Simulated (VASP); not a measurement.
Runs of VASP 6.6.1 on SrCl2. The structure is that of space group P-3m1 (No. 164), or close to it. The cells are those of the table. 

| task | level | potentials or basis | cell | cutoff (eV) | smearing | gap on the mesh (eV) | relaxed volume (Å³/atom) | largest force (eV/Å) |
| --- | --- | --- | --- | --- | --- | --- | --- | --- |
| relaxation of cell and atoms | PBEsol | VASP PAW PBE potentials, release 64 (Sr_sv, Cl) | relaxed from a = 4.450, b = 4.450, c = 30.643 Å, angles 90.0, 90.0, 120.0°, 3 atoms | 600 | fermi-dirac 0.02 eV | 5.84 | (c) | - |
| single point | r2SCAN | VASP PAW PBE potentials, release 64 (Sr_sv, Cl) | a = 4.432, b = 4.432, c = 30.643 Å, angles 90.0, 90.0, 120.0°, 3 atoms | 520 | gaussian 0.01 eV | 6.62 | - | 0.02 |
| relaxation of cell and atoms | PBE | VASP PAW PBE potentials, release 64 (Sr_sv, Cl) | relaxed from a = 4.210, b = 4.210, c = 18.000 Å, angles 90.0, 90.0, 120.0°, 3 atoms | 600 | fermi-dirac 0.02 eV | 5.76 | (b) | - |
| single point | LDA | VASP PAW LDA potentials, release 64 (Sr_sv, Cl) | a = 4.432, b = 4.432, c = 30.643 Å, angles 90.0, 90.0, 120.0°, 3 atoms | 520 | gaussian 0.01 eV | 5.52 | - | 0.30 |
| single point | PBE | VASP PAW PBE potentials, release 64 (Sr_sv, Cl) | a = 4.432, b = 4.432, c = 30.643 Å, angles 90.0, 90.0, 120.0°, 3 atoms | 520 | fermi-dirac 0.02 eV | 5.81 | - | (a) |

Alike in all rows: no spin polarisation; k mesh 6 × 6 × 1.

Estimate the missing entries.

(a) 0.07; (b) 90.66; (c) 169.11.

Caveats: the PAW data sets were made with another functional, which shifts forces and pressure a little (some runs).

A k mesh can miss the band edges, and the runs leave out spin-orbit coupling on Sr.

Wall times with 3 atoms in the input: LDA single point, 83 s; PBE single point, 1.9 min; PBE cell relaxation, 4.1 min; PBEsol cell relaxation, 5.3 min; r2SCAN single point, 6.1 min. They ran on one MPI rank of Intel Xeon 6975P-C (Granite Rapids). Launch command: `mpirun -np 1 vasp_std > vasp.out`. Each time covers all that its run computed. The hosts were shared, so the times are rough.

A second look at the settings:

There is a fault in the input of one of the VASP runs behind these results (SrCl2, PBE, 6×6×1 mesh). ISIF = 3 relaxes the whole cell, including the vector across the vacuum. That length has no physical value to relax to, so the relaxed volume means nothing, and if the vacuum shrinks the periodic images begin to interact. Only the in-plane vectors should relax.

So the calculation was run again with this line in the INCAR, and nothing else changed:

```
LATTICE_CONSTRAINTS = .TRUE. .TRUE. .FALSE.
```

|  | first run | second run |
| --- | --- | --- |
| length of the vector across the vacuum (Å) | 15.813 | 18.000 |
| relaxed length of the first cell vector (Å) | 4.457 | 4.454 |
| relaxed length of the second cell vector (Å) | 4.457 | 4.454 |
| gap on the k mesh (eV) | 5.76 | 5.77 |

The first run's third vector and volume are artefacts of the relaxation. The in-plane vectors differ by up to 0.003 Å between the runs.

Both runs used VASP 6.6.1, the later one in a build with local bug fixes that don't change this comparison. The second took 8.2 min on one core of an Intel Xeon Platinum 8375C, on a shared host.
